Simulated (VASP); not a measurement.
A run of VASP 6.6.1 is set up as follows.

Contents of INCAR:

```
SYSTEM = Ga3Sb
PREC = Normal ; ENCUT = 520
EDIFF = 1E-5 ; ISMEAR = 0
SIGMA = 0.15 ; LREAL = Auto
LASPH = .TRUE. ; NELM = 80
ALGO = Fast ; ISIF = 2
LWAVE = .FALSE. ; LCHARG = .FALSE.
GGA = PE ; NBANDS = 54
```

The input KPOINTS:

```
Automatic mesh
0
G
  6 6 6
  0 0 0
```

Contents of POSCAR:

```
Ga3Sb
1.0
   -2.0041000000      2.0041000000      5.7086200000
    2.0041000000     -2.0041000000      5.7086200000
    4.0082000000      4.0082000000    -11.4172400000
Ga Sb
6 2
Direct
    0.2508780000      0.2508780000      0.0000000000
    0.2508780000      0.2508780000      0.5000000000
    0.7491220000      0.7491220000      0.0000000000
    0.7491220000      0.7491220000      0.5000000000
    0.0000000000      0.0000000000      0.0000000000
    0.0000000000      0.0000000000      0.5000000000
    0.5000000000      0.5000000000      0.0000000000
    0.5000000000      0.5000000000      0.5000000000
```

Potentials or basis: VASP PAW PBE potentials, release 64 (Ga_d, Sb).

Launch:

```bash
$ cat potpaw_PBE.64/Ga_d/POTCAR potpaw_PBE.64/Sb/POTCAR > POTCAR
$ mpirun -np 1 vasp_std > vasp.out
```

Task: Predict the band gap on the k mesh.

Result: None (metal or under the smearing width).

Task: What does it give for the pressure?

Result: 0.3 GPa.

Task: Predict the largest force.

Result: 0.042 eV/Å.

Forces in eV/Å, atoms in the order of the input:
```
Ga   0.000  0.000  0.042
Ga   0.000  0.000  0.042
Ga   0.000  0.000 -0.042
Ga   0.000  0.000 -0.042
Ga   0.000  0.000  0.000
Ga   0.000  0.000  0.000
Sb   0.000  0.000  0.000
Sb   0.000  0.000  0.000
```

Spin-orbit coupling is left out, which matters for the levels of Sb.

The PBE single point behind this (8 atoms in its input) took 7.4 min on one MPI rank of Intel Xeon Platinum 8488C (Sapphire Rapids). The host was shared with other jobs.

Checking the settings:

The output of the VASP run above holds a warning:

```
You have a (more or less) 'small supercell' and for smaller cells
it is recommended to use the reciprocal-space projection scheme!
The real-space optimization is not efficient for small cells and it
is also less accurate ...
Therefore, set LREAL=.FALSE. in the INCAR file.
```

LREAL = Auto evaluates the projectors on a real-space grid. That approximation is meant to save time in large cells, and LREAL = .FALSE. avoids its error.

The run was repeated with this line in the INCAR, all else as before:

```
LREAL = .FALSE.
```

The warning no longer appears.

|  | first run | second run |
| --- | --- | --- |
| largest force on an atom (eV/Å) | 0.042 | 0.019 |

Here the changes are small in absolute terms, which could only be known by checking.

Both runs used VASP 6.6.1, the later one in a build with local bug fixes. The second took 6.9 min on one core of an Intel Xeon Platinum 8375C, on a shared host.
